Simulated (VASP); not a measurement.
Crystal: Ir.

```
Ir
1.0
     2.96859    0.00000    0.00000
    -1.48429    2.57087    0.00000
     0.00000    0.00000    8.08518
Ir
4
Direct
  0.00000 0.00000 0.25000
  0.00000 0.00000 0.75000
  0.33333 0.66667 0.75000
  0.66667 0.33333 0.25000
```

| Quantity | Value |
| --- | --- |
| Program | VASP 6.6.1 |
| Task | relaxation of cell and atoms |
| Functional | PBEsol |
| Potentials or basis | VASP PAW PBE potentials, release 64 (Ir) |
| Cutoff | 500 eV |
| k mesh | 6 × 6 × 2 |
| Occupations | gaussian, width 0.1 eV |
| Spin | no spin polarisation |

At the start: pressure 415.4 GPa; volume 15.43 Å³/atom.

Task: Where does the relaxation end?

Result: Over 33 steps the energy falls by 16432.9 meV/atom and the volume is 18.51 Å³/atom (+20.0 %); space group P6_3/mmc (No. 194, to 0.05 Å).

Step by step:
| step | energy change (eV) | largest force (eV/Å) | pressure (GPa) | volume (Å³) |
| --- | --- | --- | --- | --- |
| 1 | 0.0000 | 0.0000 | 415.38 | 61.70 |
| 2 | 284.6270 | 0.0000 | -29.47 | 933.58 |
| 3 | -33.1494 | 0.0000 | -40.09 | 249.68 |
| 4 | -49.8888 | 0.0000 | -23.64 | 187.02 |
| 5 | -56.7117 | 0.0000 | -21.28 | 151.08 |
| 6 | -60.2721 | 0.0000 | 25.07 | 101.48 |
| 7 | -60.9622 | 0.0000 | -12.40 | 123.73 |
| 8 | -61.5137 | 0.0000 | -4.50 | 115.91 |
| 9 | -61.5530 | 0.0000 | -0.73 | 113.23 |
| 10 | -61.5470 | 0.0000 | -2.49 | 114.42 |
| 11 | -61.5665 | 0.0000 | 2.81 | 108.46 |
| 12 | -61.5783 | 0.0000 | 0.70 | 110.67 |
| 13 | -61.6199 | 0.0000 | 0.77 | 108.83 |
| 14 | -61.7984 | 0.0000 | 1.18 | 103.30 |
| 15 | -62.5453 | 0.0000 | 2.42 | 92.28 |
| 16 | -64.6492 | 0.0000 | 24.34 | 70.42 |
| 17 | -64.6562 | 0.0000 | 24.71 | 70.28 |
| 18 | -64.6740 | 0.0000 | 25.78 | 69.85 |
| 19 | -64.6950 | 0.0000 | 28.12 | 68.98 |
| 20 | -64.6681 | 0.0000 | 33.77 | 67.24 |
| 21 | -64.6975 | 0.0000 | 29.36 | 68.56 |
| 22 | -64.7224 | 0.0000 | 28.91 | 68.62 |
| 23 | -64.7949 | 0.0000 | 27.54 | 68.80 |
| 24 | -64.9293 | 0.0000 | 24.94 | 69.16 |
| 25 | -65.1599 | 0.0000 | 20.08 | 69.86 |
| 26 | -65.4932 | 0.0000 | 11.71 | 71.25 |
| 27 | -65.7258 | 0.0000 | 0.15 | 73.92 |
| 28 | -65.7299 | 0.0000 | 1.23 | 73.61 |
| 29 | -65.7297 | 0.0000 | 0.89 | 73.70 |
| 30 | -65.7303 | 0.0000 | 0.73 | 73.76 |
| 31 | -65.7315 | 0.0000 | 0.26 | 73.92 |
| 32 | -65.7308 | 0.0000 | -0.64 | 74.25 |
| 33 | -65.7318 | 0.0000 | -0.03 | 74.02 |

Final structure:
```
Ir
1.0
     4.26590    0.00000    0.00000
    -2.13295    3.69437    0.00000
     0.00000    0.00000    4.69698
Ir
4
Direct
  0.00000 0.00000 0.25000
  0.00000 0.00000 0.75000
  0.33333 0.66667 0.75000
  0.66667 0.33333 0.25000
```

Caveat: the k points lie up to 0.67 Å⁻¹ apart in the final cell; the volume moved by over 15 % at a fixed basis, so the end points are rough; the PAW data sets were made with another functional, which shifts forces and pressure a little.

Time and hardware: the PBEsol cell relaxation behind this (4 atoms in its input) took 8.1 min of wall time on one MPI rank of AMD EPYC 9R45 (Zen 5). Command: `mpirun -np 1 vasp_std > vasp.out`. The host was shared with other jobs.

A closer look at the VASP input:

There is a warning in the output of the VASP run above:

```
Your highest band is occupied at some k-points! Unless you are
performing a calculation for an insulator or semiconductor, without
unoccupied bands, you have included TOO FEW BANDS!! Please increase
the parameter NBANDS in file INCAR to ensure that the highest band
is unoccupied at all k-points. It is always recommended to include
a few unoccupied bands to accelerate the convergence of
molecular-dynamics runs (even for insulators or semiconductors),
since the presence of unoccupied bands improves wavefunction
prediction and helps to suppress 'band-crossings'.
```

With 22 bands the highest one wasn't always empty. A run without an empty band can't tell whether further states should be occupied, and if they should, its results are off.

The run was repeated with this line in the INCAR, all else as before:

```
NBANDS = 31
```

The warning no longer appears.

|  | first run | second run |
| --- | --- | --- |
| relaxed volume per atom (Å³) | 18.51 | 18.49 |
| relaxed length of the first cell vector (Å) | 4.266 | 4.266 |
| relaxed length of the third cell vector (Å) | 4.697 | 4.694 |

Here the values hardly move, which could only be known by checking.

Both runs used VASP 6.6.1, the later one in a build with local bug fixes. The second took 6.7 min on one core of an Intel Xeon 6975P-C, on a shared host.
